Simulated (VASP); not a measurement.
# Ti: surface energy and work function by face (continued)

How do surface energy, work function and relaxation of Ti depend on the face?

Method: PBE; plane waves and PAW (Ti), in VASP 6.6.1.

Most raw output is cut from this account.

## (5) Vacuum level and density of states, 8 atoms, face Ti(0001)

A static run writes the electrostatic potential without exchange and correlation (LVHAR), which is flat in the vacuum and gives the level to count from. The dipole correction cancels the field that unlike faces would set up across the vacuum.

INCAR reads:

```
SYSTEM = Ti
PREC = Normal
ENCUT = 320
EDIFF = 1E-06
NELM = 120
ISMEAR = 1
SIGMA = 0.15
LREAL = .FALSE.
ALGO = Fast
GGA = PE
NBANDS = 24
LASPH = .TRUE.
LORBIT = 11
LWAVE = .FALSE.
LCHARG = .TRUE.
KPAR = 4
IDIPOL = 3
LDIPOL = .TRUE.
DIPOL = 0.5 0.5 0.5
LVHAR = .TRUE.
LVACPOTAV = .TRUE.
NEDOS = 1500
```

POSCAR reads:

```
Ti
1.0
    2.9247316052      0.0000000000      0.0000000000
    1.4623658026      2.5328918694      0.0000000000
    0.0000000000      0.0000000000     31.1857930580
Ti
8
Direct
    0.6666666700      0.6666666700      0.2433430060
    0.0000000000      0.0000000000      0.3120366162
    0.6666666700      0.6666666700      0.3887033266
    0.0000000000      0.0000000000      0.4626934463
    0.6666666700      0.6666666700      0.5373065537
    0.0000000000      0.0000000000      0.6112966734
    0.6666666700      0.6666666700      0.6879633838
    0.0000000000      0.0000000000      0.7566569940
```

KPOINTS is that of step 4.

The run is started by

```bash
> mpirun -np 4 vasp_std
```

Elapsed: 45 s, on 4 MPI ranks; peak memory 0.7 GiB.

This step gave:

```yaml
electronic_cycles: 111
free_energy_toten: -60.2277 eV
energy_at_zero_smearing: -60.2288 eV
fermi_energy: 0.1923 eV
dipole_moment: 0, 0, -4.00e-6 e·Å
vacuum_levels: 4.572, 4.572 eV
work_functions_of_the_upper_and_lower_face: 4.380, 4.380 eV
```

The planar average of the electrostatic potential oscillates, so the rows of the table below give means over windows of 2.34 Å about each position, cut where the curve ends. Its maxima inside the range that stand out by 2 % of the span (Å: eV): 8.7: -1.59, 10.9: -0.141, 13.3: -0.670, 15.6: -0.494, 17.9: -0.670, 20.3: -0.141, 22.5: -1.59. Its minima: 7.6: -5.50, 9.7: -5.34, 12.1: -5.33, 14.5: -5.37, 16.7: -5.37, 19.0: -5.33, 21.5: -5.34, 23.6: -5.51.

Zero at the Fermi level. Table of planar average of the electrostatic potential by height; means over each step:

```csv
height (Å),planar average of the electrostatic potential (eV)
1.17,4.38
3.51,4.36
5.85,2.10
8.19,-3.63
10.53,-2.93
12.87,-3.18
15.21,-3.12
17.55,-3.20
19.89,-2.92
22.23,-3.61
24.57,-0.916
26.91,4.29
29.25,4.38
```

Density of states in the PAW spheres, an atom over height of the layer and energy from the Fermi level.

Values in states/eV, 22 rows by 8 columns, each cell a mean:
```
1.86 1.37 1.92 1.89 1.89 1.92 1.37 1.86
1.81 0.96 1.28 1.17 1.17 1.28 0.96 1.81
1.32 0.78 1.11 0.94 0.94 1.11 0.78 1.32
1.25 1.46 1.75 1.64 1.64 1.75 1.46 1.25
1.43 1.58 1.04 1.25 1.25 1.04 1.58 1.43
0.81 1.00 1.06 1.15 1.15 1.06 1.00 0.81
1.01 1.25 1.06 1.08 1.08 1.06 1.25 1.01
0.79 1.00 0.86 0.90 0.90 0.86 1.00 0.79
0.45 0.61 0.57 0.59 0.59 0.57 0.61 0.45
0.23 0.27 0.27 0.32 0.32 0.27 0.27 0.23
0.20 0.21 0.21 0.19 0.19 0.21 0.21 0.20
0.14 0.17 0.18 0.21 0.21 0.18 0.17 0.14
0.10 0.12 0.11 0.09 0.09 0.11 0.12 0.10
0.08 0.13 0.11 0.14 0.14 0.11 0.13 0.08
0.06 0.10 0.07 0.07 0.07 0.07 0.10 0.06
0.03 0.06 0.08 0.07 0.07 0.08 0.06 0.03
0.01 0.02 0.03 0.04 0.04 0.03 0.02 0.01
0.00 0.00 0.00 0.00 0.00 0.00 0.00 0.00
0.00 0.00 0.00 0.00 0.00 0.00 0.00 0.00
0.00 0.00 0.00 0.00 0.00 0.00 0.00 0.00
0.00 0.00 0.00 0.00 0.00 0.00 0.00 0.00
0.00 0.00 0.00 0.00 0.00 0.00 0.00 0.00
```
Columns: height of the layer (Å) from 7.6 to 23.6 (not evenly spaced); rows upwards: energy from the Fermi level (eV) from -7.9 to 0.5.

Valence density in the ca plane at fractional y = 0.000, with atoms of Ti within 0.2 Å of it. It is the smooth field of the valence electrons, not physical close to the nuclei.

Ten even steps from '0' (0.0 e/Å³) to '9' (1.1 e/Å³), each cell a mean:
```
11136852111111124774211112222587300000000000
11123421111111112342111111112343100000000000
11111111111211111111111111111121100000000000
11111111111221111111111122111111100000000000
11111111111221111111111122111111100000000000
11112221111111111221111111111222100000000000
11125642111111113563111112222465200000000000
11248963111111125995211112223698300000000000
```
Columns run along c (16.0 Å, from fractional 0.40 to 0.92 of the cell), rows up along a (2.9 Å). Atoms in or near the plane, at fractional coordinates: Ti at (0.46, 0.00), Ti at (0.61, 0.00), Ti at (0.76, 0.00).

Only the dipole across the slab is computed (IDIPOL = 3); zeros along the plane are no results.

This run ends 0.055 eV above the last step of the relaxation at the same geometry, so it did not reach the same electronic state, and its levels are doubtful.

The map of layer states is cut here 0.5 eV above the Fermi level, so it leaves out the states above that.

The vacuum level lies 4.38 eV above the Fermi level at the upper face; both faces agree, as the slab has next to no dipole.

The program found no field-free point at its default tolerance, but its printed level agrees with the flat part of the planar average.

On this mesh the fine structure of the density of states is sampling noise, and high empty states may be cut by the number of bands.

## (6) Relaxing the slab, 12 atoms, face Ti(10-10)

System of this step: Ti(10-10). The cell holds 12 atoms: 12 Ti. Its edges and angles: a = 2.925 Å, b = 4.625 Å, c = 28.509 Å, α = 90.0°, β = 90.0°, γ = 90.0°. It derives from Ti. 12 layers of hcp Ti, cut at this functional's lattice. Vacuum lies along c.

INCAR reads:

```
SYSTEM = Ti
PREC = Normal
ENCUT = 320
EDIFF = 1E-05
NELM = 120
ISMEAR = 1
SIGMA = 0.15
LREAL = .FALSE.
ALGO = Fast
GGA = PE
NBANDS = 36
LASPH = .TRUE.
LORBIT = 11
LWAVE = .FALSE.
LCHARG = .FALSE.
KPAR = 4
IBRION = 2
NSW = 40
ISIF = 2
EDIFFG = -0.03
POTIM = 0.4
MAXMIX = 40
```

POSCAR reads:

```
Ti
1.0
    2.9247316052      0.0000000000      0.0000000000
    0.0000000000      4.6245123023      0.0000000000
    0.0000000000      0.0000000000     28.5087566366
Ti
12
Direct
    0.0000000000      0.0000000000      0.2630770600
    0.5000000000      0.0000000000      0.3519231700
    0.5000000000      0.5000000000      0.2926924300
    0.0000000000      0.0000000000      0.4407692700
    0.0000000000      0.5000000000      0.3815385300
    0.5000000000      0.0000000000      0.5296153700
    0.5000000000      0.5000000000      0.4703846300
    0.0000000000      0.0000000000      0.6184614700
    0.0000000000      0.5000000000      0.5592307300
    0.5000000000      0.0000000000      0.7073075700
    0.5000000000      0.5000000000      0.6480768300
    0.0000000000      0.5000000000      0.7369229400
```

KPOINTS reads:

```
Automatic mesh
0
Gamma
10 7 1
0 0 0
```

The run is started by

```bash
> mpirun -np 4 vasp_std
```

The job ended after 2 min (4 MPI ranks; peak memory 1.1 GiB; 8 min of CPU time).

The run keeps the 8 symmetry operations of its start, so it cannot find a distortion of lower symmetry.

Step by step:

```csv
step,energy less that of the first step (eV),largest force (eV/Å)
1,0.0000,0.3475
2,-0.0172,0.2788
3,-0.0425,0.1224
4,-0.0441,0.1327
5,-0.0473,0.0798
6,-0.0484,0.0478
7,-0.0485,0.0952
8,-0.0488,0.0642
9,-0.0496,0.0416
10,-0.0504,0.0505
11,-0.0510,0.0435
12,-0.0516,0.0260
```

The atoms that moved most (Å):

```csv
atom,dx,dy,dz,length
Ti1,0.000,0.000,0.089,0.089
Ti12,0.000,0.000,-0.089,0.089
Ti3,0.000,0.000,0.064,0.064
Ti10,0.000,0.000,-0.064,0.064
Ti2,0.000,0.000,-0.036,0.036
Ti11,0.000,0.000,0.036,0.036
Ti4,0.000,0.000,-0.021,0.021
Ti9,0.000,0.000,0.021,0.021
```

The relaxed structure:

```xyz
12
Lattice="2.9247 0.0000 0.0000 0.0000 4.6245 0.0000 0.0000 0.0000 28.5088" Properties=species:S:1:pos:R:3
Ti    0.0000    0.0000    7.5894
Ti    1.4624    0.0000    9.9967
Ti    1.4624    2.3123    8.4082
Ti    0.0000    0.0000   12.5449
Ti    0.0000    2.3123   10.8900
Ti    1.4624    0.0000   15.0929
Ti    1.4624    2.3123   13.4158
Ti    0.0000    0.0000   17.6187
Ti    0.0000    2.3123   15.9639
Ti    1.4624    0.0000   20.1005
Ti    1.4624    2.3123   18.5121
Ti    0.0000    2.3123   20.9193
```

This step gave:

```yaml
electronic_cycles: 97
electrons: 48
free_energy_toten: -89.7372 eV
energy_at_zero_smearing: -89.7364 eV
fermi_energy: -0.0483 eV
```

The run ended after 12 ionic steps, 0.052 eV below its first step, once the forces on the free atoms met EDIFFG = -0.03.

## (7) Vacuum level and density of states, 12 atoms, face Ti(10-10)

INCAR reads:

```
SYSTEM = Ti
PREC = Normal
ENCUT = 320
EDIFF = 1E-06
NELM = 120
ISMEAR = 1
SIGMA = 0.15
LREAL = .FALSE.
ALGO = Fast
GGA = PE
NBANDS = 36
LASPH = .TRUE.
LORBIT = 11
LWAVE = .FALSE.
LCHARG = .TRUE.
KPAR = 4
IDIPOL = 3
LDIPOL = .TRUE.
DIPOL = 0.5 0.5 0.5
LVHAR = .TRUE.
LVACPOTAV = .TRUE.
NEDOS = 1500
```

POSCAR reads:

```
Ti
1.0
    2.9247316052      0.0000000000      0.0000000000
    0.0000000000      4.6245123023      0.0000000000
    0.0000000000      0.0000000000     28.5087566366
Ti
12
Direct
    0.0000000000      0.0000000000      0.2662133942
    0.5000000000      0.0000000000      0.3506535604
    0.5000000000      0.5000000000      0.2949351185
    0.0000000000      0.0000000000      0.4400366519
    0.0000000000      0.5000000000      0.3819894943
    0.5000000000      0.0000000000      0.5294132697
    0.5000000000      0.5000000000      0.4705867303
    0.0000000000      0.0000000000      0.6180105057
    0.0000000000      0.5000000000      0.5599633481
    0.5000000000      0.0000000000      0.7050648815
    0.5000000000      0.5000000000      0.6493464396
    0.0000000000      0.5000000000      0.7337866058
```

KPOINTS is that of step 6.

The run is started by

```bash
> mpirun -np 4 vasp_std
```

It took 42 s on 4 MPI ranks; peak memory 1 GiB; 2.7 min of CPU time.

This step gave:

```
electronic cycles                          : 35
free energy (TOTEN)                        : -89.7339 eV
energy at zero smearing                    : -89.7336 eV
Fermi energy                               : -0.0394 eV
dipole moment                              : 0, 0, 0 e·Å
vacuum levels                              : 3.837, 3.837 eV
work functions of the upper and lower face : 3.876, 3.876 eV
```

The planar average of the electrostatic potential oscillates, so the rows of the table below give means over windows of 2.49 Å about each position, cut where the curve ends. Its maxima inside the range that stand out by 2 % of the span (Å: eV): 9.3: -2.10, 11.8: -1.85, 14.3: -1.76, 16.7: -1.85, 19.2: -2.10. Its minima: 8.0: -4.93, 10.4: -4.64, 13.0: -4.69, 15.5: -4.69, 18.1: -4.64, 20.5: -4.93.

Zero at the Fermi level. Table of planar average of the electrostatic potential by height; means over each step:

```csv
height (Å),planar average of the electrostatic potential (eV)
1.25,3.88
3.74,3.86
6.23,1.48
8.71,-3.38
11.21,-3.11
13.70,-3.09
16.19,-3.13
18.68,-3.27
21.17,-2.06
23.66,3.67
26.15,3.88
```

Density of states in the PAW spheres, an atom over height of the layer and energy from the Fermi level.

Ten even steps from '0' (0.00 states/eV) to '9' (2.35 states/eV), each cell a mean:
```
987988889789
865444444568
543344443345
876677776678
445544445544
445545545544
345444444543
224333333422
112222222211
111111111111
000000000000
000000000000
000000000000
000000000000
000000000000
000000000000
000000000000
000000000000
000000000000
000000000000
000000000000
000000000000
```
Columns: height of the layer (Å) from 7.6 to 20.9 (not evenly spaced); rows upwards: energy from the Fermi level (eV) from -7.9 to 0.5.

Valence density in the ca plane at fractional y = 0.000, with atoms of Ti within 0.2 Å of it. It is the smooth field of the valence electrons, not physical close to the nuclei.

Values in units of 1e-1 e/Å³, 5 rows by 16 columns, each cell a mean:
```
2.2 2.1 6.0 4.1 1.6 2.1 2.1 5.8 4.3 1.7 2.1 1.0 0.3 0.0 0.0 0.0
6.0 1.9 2.1 2.3 2.7 5.9 2.0 2.0 2.3 2.8 5.7 1.2 0.2 0.0 0.0 0.0
8.9 1.9 1.6 2.1 3.7 9.0 2.2 1.6 2.2 3.8 9.0 1.4 0.2 0.0 0.0 0.0
4.2 1.9 2.9 2.6 2.2 4.1 2.0 2.8 2.7 2.2 4.0 1.1 0.3 0.0 0.0 0.0
2.0 2.2 7.3 4.9 1.5 1.9 2.2 7.1 5.2 1.6 1.8 1.1 0.3 0.0 0.0 0.0
```
Columns run along c (16.0 Å, from fractional 0.35 to 0.91 of the cell), rows up along a (2.9 Å). Atoms in or near the plane, at fractional coordinates: Ti at (0.35, 0.50), Ti at (0.44, 0.00), Ti at (0.53, 0.50), Ti at (0.62, 0.00), Ti at (0.71, 0.50).

The map of layer states is cut here 0.5 eV above the Fermi level, so it leaves out the states above that.

The vacuum level lies 3.88 eV above the Fermi level at the upper face; both faces agree, as the slab has next to no dipole.

The program found no field-free point at its default tolerance, but its printed level agrees with the flat part of the planar average.

On this mesh the fine structure of the density of states is sampling noise, and high empty states may be cut by the number of bands.

## (8) The faces side by side

This step: surfaces of a metal, PBE; plane waves and PAW (VASP 6.6.1).

This step runs nothing: it gathers the runs above.

Symmetric slabs, all atoms free. All faces:

```csv
face,layers,area a surface atom (Å²),work function (eV),surface energy as cut (J/m²),surface energy relaxed (J/m²),change of the top spacing (%)
Ti(0001),8,7.408,4.38,2.096,1.966,-7.35
Ti(10-10),12,13.53,3.876,2.055,2.024,-3.02
```

Each surface energy is the slab's energy less its number of atoms times the bulk energy of -7.7628 eV, over twice the cell's area.

## (9) Results

| Item | Value |
| --- | --- |
| Ti(0001) | 1.97 J/m², 4.38 eV |
| Ti(10-10) | 2.02 J/m², 3.88 eV |

**Reading.** The cheapest face is Ti(0001) at 1.97 J/m², against 2.02 for Ti(10-10). The work functions are 4.38 eV for Ti(0001) and 3.88 eV for Ti(10-10). The densest face has the highest work function, as the smoothing of the electron density over an open face lowers the surface dipole. The two cheapest faces differ by under 4 %, which one mesh and one thickness don't resolve. The top spacing changes by -7.3 % on Ti(0001) and -3.0 % on Ti(10-10). Of the two ends of the prism face, the one with the short outer spacing was run. One thickness was run for each face, and bulk and slab meshes don't match, which leaves some hundredths of a J/m². The cells are 1 × 1 and can't reconstruct. A static run ended above the relaxation before it, so the levels read from it are doubtful. In 1 of the runs the program warns that the highest band is occupied, so too few bands may distort their numbers, and shifts that rest on them are no clean test of a setting.

## Rerun: too few bands

Step 4, named below, is in an earlier part.

The log of the relaxation in step 4 has this warning:

```text
|               ----> ADVICE to this user running VASP <----                  |
|     Your highest band is occupied at some k-points! Unless you are          |
|     performing a calculation for an insulator or semiconductor, without     |
|     unoccupied bands, you have included TOO FEW BANDS!! Please increase     |
|     the parameter NBANDS in file INCAR to ensure that the highest band      |
|     is unoccupied at all k-points. It is always recommended to include      |
|     a few unoccupied bands to accelerate the convergence of                 |
|     molecular-dynamics runs (even for insulators or semiconductors),        |
|     since the presence of unoccupied bands improves wavefunction            |
|     prediction and helps to suppress 'band-crossings'.                      |
```

With 24 bands, the top one holds electrons at some k points. With no empty band above it, the run can't tell whether further states should hold some too. If they should, the Fermi level and all that follows from it are off.

The rerun has more bands. Changes to INCAR:

```diff
-NBANDS = 24
+NBANDS = 40
```

The runs side by side:

| run | bands | energy (eV) | Fermi energy (eV) | wall time |
| --- | --- | --- | --- | --- |
| first run | 24 | -60.2843 | 0.175 | 58 s |
| the same again | 24 | -60.2843 | 0.173 | 92 s |
| test | 32 | -60.2844 | 0.172 | 56 s |
| rerun | 40 | -60.2843 | 0.173 | 54 s |

The last step of the series changes these results by at most 0.001 eV, which is about how well the rerun is converged in this setting. The warning on the bands is gone from the rerun's log. The first run was on 4 MPI ranks of Intel Xeon 6975P-C (Granite Rapids), shared host. The new runs used another build of VASP 6.6.1, on 4 MPI ranks of AMD EPYC (Zen 5) in a virtual machine, shared host.

These results rest on several runs, and are worked out again with the rerun of each one that had the fault:

| result | first | from the reruns | change |
| --- | --- | --- | --- |
| surface energy relaxed, Ti(0001) (J/m²) | 1.966 | 1.966 | 0.000 |

The Fermi energy goes from 0.175 to 0.173 eV. The other numbers above are still those of the first settings.

[Lines on the potential files, build, host, timing and source positions are cut from VASP's logs without a mark.]

[Logs are printed without paths, hosts, clocks, repeated set-up lines and the standing remarks that a program may print on its own settings, such as how far it seeks lower states.]

[Hosts, paths, dates, database ids (printed as entryN), source tags and the programs' standing remarks are cut or masked in the printed files.]

[Runs that stopped without an error message from VASP are left out.]

[In band tables of VASP the shares of atoms and orbitals are scaled to a sum of 1 inside the atoms' spheres.]
